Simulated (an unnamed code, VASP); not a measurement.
# C: VASP beside the unnamed code, part 2 of 2

One calculation is typed for both programs; each brings its own data sets. How far apart do they land? The cell is taken from a series of VASP runs on this material, whose earlier steps may have relaxed, scaled or displaced it; both programs get it as it stands. Valence electrons are named where the data sets of a main pair hold unlike numbers.

VASP 6.6.1 and the unnamed code.

So far: The structure; VASP: band structure, HSE06.

## 3. The unnamed code: band structure, HSE06

Level of this step: the unnamed code beside VASP: Kohn-Sham DFT, plane waves, HSE06 (unnamed code).

The unnamed code runs on its default PAW (the set named soft_2) files.

The same cell, functional, mesh and smearing now go to the unnamed code, which takes its cutoff from its data sets.

Contents of input.yaml:

```yaml
crystal:
  lattice:
    - [1.228028866, 0.709002796, 3.347011]
    - [-1.228028866, 0.709002796, 3.347011]
    - [0.0, -1.418005592, 3.347011]
  atoms:
    - { symbol: C, position: [0.833378671, 0.833378671, 0.833378671] }
    - { symbol: C, position: [0.166621329, 0.166621329, 0.166621329] }
hamiltonian:
  xc: { exchange: pbe, correlation: pbe, exx: { coeff: 0.25, omega: 0.2 } }
  pseudopotentials: { kind: paw }
kpoints:
  mp_grid: { grid: [8, 8, 8] }
  band_path:
    path:
      - [0.0, 0.0, 0.0]
      - [0.42857, 0.0, 0.0]
      - [0.5, 0.11233, -0.11233]
      - [0.5, 0.14042, -0.14042]
      - [0.5, 0.1685, -0.1685]
      - [0.67338, 0.5, 0.32662]
      - [0.42857, 0.42857, 0.42857]
      - [0.0, 0.0, 0.0]
      - [0.29854, 0.0, -0.29854]
      - [0.54335, 0.45665, 0.0]
      - [0.56502, 0.56502, 0.08425]
      - [0.60836, 0.60836, 0.28327]
      - [0.5, 0.0, 0.0]
      - [0.80342, 0.34829, 0.34829]
    npoints: 1
scf:
  occupations: { method: gaussian, width: 0.02 }
  n_extra_bands: 7
output:
  forces: true
  stress: true
  eigenvalues: true
```

Run with:

```bash
> dft run input.yaml --threads 4 --pin off --max-ram 9216MiB --backend cpu --events-out ev --progress --plain --runs-dir out
```

Numbers of over 12 decimals in the logs are rounded to 6 here.

Log:

```text
Warning: output.stress: scf.convergence.dr2_threshold = 1e-7 eV (the SCF's general default) is looser than the 2e-10 eV advised for a printed stress (1e-10 eV for each atom of the cell: 2). What an SCF threshold leaves in a stress goes as its square root, and in the free energy as the threshold itself, and one threshold admits the most on a small cell: [figures from the program's tests cut] Set scf.convergence.dr2_threshold to 2e-10 eV or tighter. The threshold is an SCF's pass mark: one that does not reach it within its budget of iterations ends unconverged, or closes short of it on a stop that the run arms, and scf.convergence.dr2_threshold's page says what that costs each kind of run
Warning: output.stress: scf.exx.energy_threshold = 1e-6 eV is looser than the 2e-8 eV advised for a stress under a hybrid functional (1e-8 eV for each atom of the cell: 2). Every SCF of the exchange loop can meet its threshold on dr2 while the loop round them stops early: no threshold on dr2 bounds what that leaves in the stress. Set scf.exx.energy_threshold to 2e-8 eV or tighter. The threshold is the loop's pass mark: a loop that does not reach it within its budget of cycles ends unconverged, and scf.exx.energy_threshold's page has the law
basis.fft_grid_basis auto: the FFT boxes are laid along the combinations [[1, 0, -1], [0, 1, -1], [0, 0, 1]] of the cell's own vectors, 2.456, 2.456 and 3.635 Å long. The dense box has 18×18×25 points. Along the cell's own vectors, as sized, it would have 25×25×25, 1.93 times as many. Of the 12 symmetry operations that the crystal satisfies within crystal.symmetry.tolerance (time reversal apart; of a slab, those that [...]
scf.n_extra_bands = 7 over 4 filled bands (N_el = 8.0): the run solves 11 bands
Engine: dft, aarch64-unknown-linux-gnu
Pseudopotentials: kind: paw
Pseudopotential: C, paw, valence charge 4, recommended cutoff 420 eV (normal), C.paw
Functional definition: unnamed
  parameter a_1 = 0.25
  parameter omega_1 = 0.2/angstrom
  exchange = pbe_x + (-a_1)*pbe_x_sr(omega_1) + a_1*exact_x_sr(omega_1)
  correlation = pbe_c
Crystal: 2 atoms, lattice volume = 17.485 Å³
Basis set: ecut = 420 eV, 329 PW (Γ), FFT grids on a1−a3, a2−a3, a3, exchange–correlation on 36×36×50 points (8 copies of the dense FFT grid, shifted against one another)
Bands: 11, of which v1, the nominal top of the filled ones, is band 4 counted from 1 (3 counted from 0)
Symmetry: 12 space group operations
Space group: R-3m (ITA 166), of the structure as read, at distance tolerance 2.6e-5 Å
k-points: 65 of 512
Non-local potential: C, projectors of the file, l = 0: 2, l = 1: 2, l = 2: 1
PAW form: soft (Blöchl's): semilocal exchange-correlation on the pseudo side does not see the compensation charge
PAW frozen core: C, regenerated for the run's functional, and the local potential with it (the file was generated under x = pbe(κ = 0.804, μ = 0.219515), c = pbe(β = 0.066725))
PAW one-centre angular grid: C, 110 points (default); XC on 64 Gauss nodes
Initial density: superposition of atomic densities (neutral atoms: chi_scale 0, normalization atom), corrected by the library's trained network
Initial wavefunctions: pseudopotential atomic-orbital guess
Functional: x = pbe(κ = 0.804, μ = 0.219515), c = pbe(β = 0.066725), warm-up for x = pbe(κ = 0.804, μ = 0.219515) + 0.25 (exact − pbe) at short range (hse, ω = 0.2 Å⁻¹), c = pbe(β = 0.066725)
SCF iter   1: F=—  HF=-501.853756 eV  |F-HF|=—  |Δ(HF+E_count)|=         —  Δρ=2.35e-3  dr2=7.46e-4  ethr=1.77e-3  ⟨swp⟩=7.0  Hψ=3453  notcnv=0
preconditioner: auto → none  [insulator: Δε(μ)=1.548 eV  Ē_g=22.868 eV  σ=0.020 eV  W_gap=1.00  n_scr=2 (ndim 8)  ℏωp=25.1 eV  f_vac=0.001  D(μ)=0.00/eV (n_scr^D=0)]
SCF iter   2: F=-501.854022 eV  HF=-501.853956 eV  |F-HF|=6.52e-5  |Δ(HF+E_count)|=   2.00e-4  Δρ=1.12e-3  dr2=1.58e-4  ethr=9.32e-6  ⟨swp⟩=3.4  Hψ=1559  notcnv=0  defer=42
SCF 1 stopped early in 2 iterations: F = -501.854022 eV  dr2 = 1.58e-4
  greatest PAW one-centre occupation: 0.675 electrons in one spin orbital (limit 2), on the C atom at site 1 (counted from 0), in its partial waves of l = 0
Initial density: handed on by an earlier stage of this run
Initial wavefunctions: those handed on with the density
Functional: x = pbe(κ = 0.804, μ = 0.219515) + 0.25 (exact − pbe) at short range (hse, ω = 0.2 Å⁻¹), c = pbe(β = 0.066725)
Exchange kernel: α = 0.2500, screened, ω = 0.2000 Å⁻¹, Wigner–Seitz truncation, v(0) = 1128.0225 eV·Å³, q-mesh 8×8×8, nearest image of the exchange supercell L = 19.65 Å, pair-density grid 15×15×24, without the augmentation charges, whose exchange is taken in its separable form by FFT convolution over the k-point mesh (the finest that the files' search goes to), smooth part of the exact exchange by density-matrix convolution
Frozen-core exchange: fock
SCF iter   1: F=—  HF=-501.874711 eV  |F-HF|=—  |Δ(HF+E_count)|=         —  Δρ=8.30e-3  dr2=5.48e-3  ethr=1.98e-5  ⟨swp⟩=5.3  Hψ=3028  notcnv=0
preconditioner: auto → none  [insulator: Δε(μ)=1.923 eV  Ē_g=25.298 eV  σ=0.020 eV  W_gap=1.00  n_scr=2 (ndim 8)  ℏωp=25.1 eV  f_vac=0.000  D(μ)=0.00/eV (n_scr^D=0)]
SCF iter   2: F=—  HF=-501.872690 eV  |F-HF|=—  |Δ(HF+E_count)|=   2.02e-3  Δρ=3.42e-3  dr2=7.24e-4  ethr=1.98e-5  ⟨swp⟩=3.2  Hψ=1617  notcnv=0
iter 3 solved again at ethr=5.57e-7 eV; its pass at ethr=8.11e-6 eV (dr2=4.46e-5 eV) is discarded
SCF iter   3: F=—  HF=-501.873959 eV  |F-HF|=—  |Δ(HF+E_count)|=   1.27e-3  Δρ=8.85e-4  dr2=4.61e-5  ethr=5.57e-7  ⟨swp⟩=2.0  Hψ=2214  notcnv=0  defer=2
SCF iter   4: F=—  HF=-501.873941 eV  |F-HF|=—  |Δ(HF+E_count)|=   1.75e-5  Δρ=1.35e-4  dr2=1.73e-6  ethr=5.53e-7  ⟨swp⟩=2.0  Hψ=985  notcnv=0  defer=1
SCF iter   5: F=-501.873949 eV  HF=-501.873948 eV  |F-HF|=7.37e-7  |Δ(HF+E_count)|=   7.02e-6  Δρ=4.34e-5  dr2=2.08e-7  ethr=1.17e-8  ⟨swp⟩=3.2  Hψ=1558  notcnv=0  defer=5
SCF 2 stopped early in 5 iterations: F = -501.873949 eV  dr2 = 2.08e-7
  Residual-converged pass: ⟨swp⟩=3.1  Hψ=1145  notcnv=0  max |occ|·‖R‖ = 6.5e-6 eV (tolerance 6.7e-6 eV)  dr2=2.09e-7  dr2_onsite=2.21e-9  max |Δocc| = 0.0e0
  greatest PAW one-centre occupation: 0.678 electrons in one spin orbital (limit 2), on the C atom at site 1 (counted from 0), in its partial waves of l = 0
hybrid outer 1: dexx = +1.719e-3 eV, tail = 8.50e-6 eV
Exchange kernel: α = 0.2500, screened, ω = 0.2000 Å⁻¹, Wigner–Seitz truncation, v(0) = 1128.0225 eV·Å³, q-mesh 8×8×8, nearest image of the exchange supercell L = 19.65 Å, pair-density grid 15×15×24, without the augmentation charges, whose exchange is taken in its separable form by FFT convolution over the k-point mesh (the finest that the files' search goes to), smooth part of the exact exchange by density-matrix convolution
Frozen-core exchange: fock
SCF iter   1: F=—  HF=-501.874033 eV  |F-HF|=—  |Δ(HF+E_count)|=         —  Δρ=6.51e-5  dr2=3.77e-7  ethr=5.31e-7  ⟨swp⟩=4.2  Hψ=1784  notcnv=0
preconditioner: auto → none  [insulator: Δε(μ)=1.927 eV  Ē_g=25.324 eV  σ=0.020 eV  W_gap=1.00  n_scr=2 (ndim 8)  ℏωp=25.1 eV  f_vac=0.000  D(μ)=0.00/eV (n_scr^D=0)]
SCF iter   2: F=—  HF=-501.874033 eV  |F-HF|=—  |Δ(HF+E_count)|=   9.68e-8  Δρ=1.30e-5  dr2=1.21e-8  ethr=3.84e-9  ⟨swp⟩=3.0  Hψ=1132  notcnv=0
SCF iter   3: F=—  HF=-501.874033 eV  |F-HF|=—  |Δ(HF+E_count)|=   6.77e-8  Δρ=5.08e-6  dr2=2.85e-9  ethr=6.75e-11  ⟨swp⟩=3.6  Hψ=1583  notcnv=0  defer=13
SCF iter   4: F=-501.874033 eV  HF=-501.874033 eV  |F-HF|=2.73e-12  |Δ(HF+E_count)|=   1.24e-9  Δρ=5.47e-7  dr2=6.63e-11  ethr=3.30e-11  ⟨swp⟩=2.6  Hψ=1217  notcnv=0  defer=3
SCF 3 converged in 4 iterations: F = -501.874033 eV  dr2 = 6.63e-11
  Residual-converged pass: ⟨swp⟩=3.0  Hψ=1200  notcnv=0  max |occ|·‖R‖ = 4.4e-7 eV (tolerance 4.4e-7 eV)  dr2=6.59e-11  dr2_onsite=1.18e-12  max |Δocc| = 0.0e0
hybrid outer 2: dexx = +1.251e-7 eV, tail = 3.65e-9 eV, Δε = 2.43e-3 eV (about 5.06e-5 eV left of the loop's levels), ΔF = 8.97e-5 eV/Å (tail 2.67e-5)
NSCF: frozen V_eff on 14 k-points
hybrid SCF converged: 2 outer / 9 inner (+2 warm-up), last move |dexx| = 1.25e-7 eV, tail = 3.65e-9 eV
Stability not checked: this state was not tested for a lower state beside it, because the functional holds exact exchange (a hybrid, or Hartree-Fock), whose exchange loop this test does not read (fock_operator; see scf.lower_state_search)
Free energy (F): -501.874033 eV
Frozen-core exchange: fock
Harris-Foulkes:  -501.874033 eV  (|F-HF|=2.73e-12)
Internal energy: -501.874033 eV  (E = F + TS)
E sigma→0 (E₀):  -501.874033 eV
Fermi energy:    7.172305 eV
--- Per-component energies (eV) ---
  E_band       = -28.714391
  E_kinetic    = 181.841888
  E_local      = -303.548013  (includes V_loc(G=0)·N_el)
  E_nonlocal   = 53.744372
  E_hartree    = 91.626127
  E_xc         = -77.693312
  E_vxc        = -95.279947  (∫ρ·V_xc dr)
  E_exx        = -18.131930  (= α·E_x^exact, valence–valence)
  E_paw        = -198.904971  (= ΣΔE_a)
  E_vpaw       = -12.461033  (= ΣTr[D̂ρ^β])
  E_aug_tail   = 0.000015  (compensation charges beyond the density's cutoff)
  E_ewald      = -230.773752
  E_core_change = -0.034457  (= ΣΔE_core)
  E_smearing   = -0.000000  (= −TS)
  E_closure    = 0.000000  (closes the sum)
  Σ components = -501.874033   (vs F -501.874033, Δ=0.00e0)
--- Forces (eV/Å), atoms counted from 1 ---
  atom   1  C      0.00000000     0.00000000    -0.00642843
  atom   2  C      0.00000000    -0.00000000     0.00642843
  max |Σ_I F_I| component: 0.00e0 eV/Å
--- Stress (GPa, compression-positive) ---
       -3.756877      -0.000000      -0.000000
       -0.000000      -3.756877      -0.000000
       -0.000000      -0.000000       3.109855
  P = ⅓ Tr σ = -1.4680 GPa (-14.680 kbar)
--- Band table (eV; the first three rows and the last of 65) ---
  k-point 0: bands = [-15.2559, -0.7271, 3.0644, 3.0644, 11.6717, 16.4499, 16.4499, 20.1786, ... 3 higher]
  k-point 1: bands = [-14.8427, -0.2905, 1.5602, 2.3073, 12.2306, 16.5268, 18.0623, 18.7536, ... 3 higher]
  k-point 2: bands = [-13.6145, -1.7535, 0.8806, 1.0043, 13.8652, 15.4399, 16.2543, 21.9290, ... 3 higher]
  k-point 64: bands = [-14.9341, -2.8999, 3.0446, 3.0446, 16.3914, 16.3914, 18.4269, 20.4289, ... 3 higher]
```

It took 45 s on 4 threads of Arm Neoverse N1, shared host; peak memory 0.83 GiB; 2.7 min of CPU time.

## 4. Side by side

Known differences besides the potentials themselves: exact exchange at q = 0 is treated differently, which shows on coarse meshes; VASP keeps PBE cores, the unnamed code makes them for the functional; the cutoff is 420 eV in the unnamed code and 520 eV in VASP; VASP takes a coarser grid for exact exchange (PRECFOCK = Fast). Total energies have different zeros and are not compared.

The two programs side by side:

```
                                        quantity  unnamed  VASP  difference
                                  pressure (GPa)   -1.47  -0.85       -0.62
pressure without the unnamed code's Pulay correction (GPa)   -1.91  -0.85       -1.07
                   gap over the path points (eV)   0.894  0.894       0.000
```

Levels at points of the path, from each program's valence-band top (eV; 3 filled, then empty):

```
k (reciprocal lattice)                   unnamed                      VASP
     0.000 0.000 0.000    -7.37 -3.57 -3.57 5.03    -7.36 -3.56 -3.56 5.04
     0.429 0.000 0.000   -13.48 -7.13 -2.72 3.74   -13.47 -7.11 -2.72 3.74
    0.500 0.112 -0.112  -14.08 -10.37 -0.74 1.84  -14.07 -10.35 -0.74 1.83
    0.500 0.140 -0.140   -13.87 -11.36 0.00 1.01   -13.86 -11.35 0.00 1.01
    0.500 0.169 -0.169  -14.12 -11.78 -0.06 0.89  -14.11 -11.77 -0.06 0.89
     0.673 0.500 0.327    -9.08 -7.51 -6.63 7.85    -9.07 -7.50 -6.63 7.85
     0.429 0.429 0.429    -9.45 -3.59 -3.59 9.76    -9.44 -3.58 -3.58 9.75
     0.000 0.000 0.000    -7.37 -3.57 -3.57 5.03    -7.36 -3.56 -3.56 5.04
    0.299 0.000 -0.299  -13.23 -11.31 -0.25 1.34  -13.22 -11.30 -0.25 1.34
     0.543 0.457 0.000   -14.61 -7.94 -2.70 2.08   -14.60 -7.93 -2.70 2.08
```

Among the levels compared at these points, filled levels agree within 18 meV and empty ones within 10 meV. The unnamed code's pressure holds a Pulay correction of 0.45 GPa; VASP's holds none.

## 5. Results

| Quantity | Value |
| --- | --- |
| largest difference of a filled level at the path points (band structure, HSE06) | 18 meV |
| difference in pressure (band structure, HSE06) | -0.62 GPa |

The difference in pressure is -0.62 GPa (band structure, HSE06), within the 1 GPa picked in this series as the mark of a large difference. How closely two codes agree says nothing of how well the functional describes the real material.

## Rerun: a gap that belongs to the k points

The run discussed here is from an earlier part, so its input isn't shown above.

The gap of VASP's band run of C at HSE06 is read on an 8×8×8 mesh and some extra points. That only samples the bands. Where the band edges lie between the points the gap comes out too wide, and bands that touch or cross can seem to have a gap. VASP doesn't warn of that.

Below, "first run" is VASP's band run of C at HSE06. The reruns are single points on the cell at which that run ended, with a narrow smearing. KPOINTS_OPT then adds 5×5×5 grids round the band edges found so far. The grids follow the edges, and get three times finer whenever they enclose them. Each hybrid run starts from fresh semilocal orbitals, whose time isn't counted. Changes from the first run's INCAR to the rerun's:

```diff
-SIGMA = 0.02
+SIGMA = 0.01
-KPAR = 4
+KPAR = 8
```

KPAR sets how the ranks divide the work, and VASP may round the number of bands up to suit it. The runs side by side ("none" means an overlap, or a gap under 0.02 eV):

| run | k mesh | extra k points | gap (eV) |
| --- | --- | --- | --- |
| first run | 8×8×8 | 72 | 0.894 |
| the same again | 8×8×8 | 72 | 0.894 |
| test | 8×8×8 | 0 | 1.925 |
| test | 8×8×8 | 250 | 0.856 |
| test | 8×8×8 | 250 | 0.787 |
| test | 8×8×8 | 125 | 0.723 |
| test | 8×8×8 | 125 | 0.661 |
| test | 8×8×8 | 125 | 0.661 |
| test | 8×8×8 | 125 | 0.294 |
| test | 8×8×8 | 125 | 0.138 |
| test | 8×8×8 | 125 | 0.138 |
| test | 8×8×8 | 125 | 0.123 |
| test | 8×8×8 | 250 | 0.040 |
| rerun | 8×8×8 | 125 | none |

The first run was on 4 MPI ranks of AMD EPYC 7R43 (Zen 3), shared host. The later ones used another build of VASP 6.6.1, on AMD EPYC (Zen 3, Zen 4 and Zen 5) in virtual machines on shared hosts, so their times compare only roughly.

The gap of 0.894 eV came from the sampling. With HSE06, this cell of C has none above 0.02 eV: its bands overlap, touch or nearly touch, so at this level it is a metal or semimetal for practical purposes. Where the text above gives it a gap or calls it not metallic, that holds for the sampled points alone. Effective masses, band edges and slopes of the gap taken at those points don't describe real band edges. Any other gap in this study is an upper bound in the same way, and wasn't redone in this section.

[Lines on the potential files, build, host, timing and source positions are cut from VASP's logs without a mark.]

[Logs are printed without paths, hosts, clocks, repeated set-up lines and the standing remarks that a program may print on its own settings, such as how far it seeks lower states.]

[Hosts, paths, dates, database ids (printed as entryN), source tags and the programs' standing remarks are cut or masked in the printed files.]

[VASP runs that did not converge can be left out without a line of their own.]
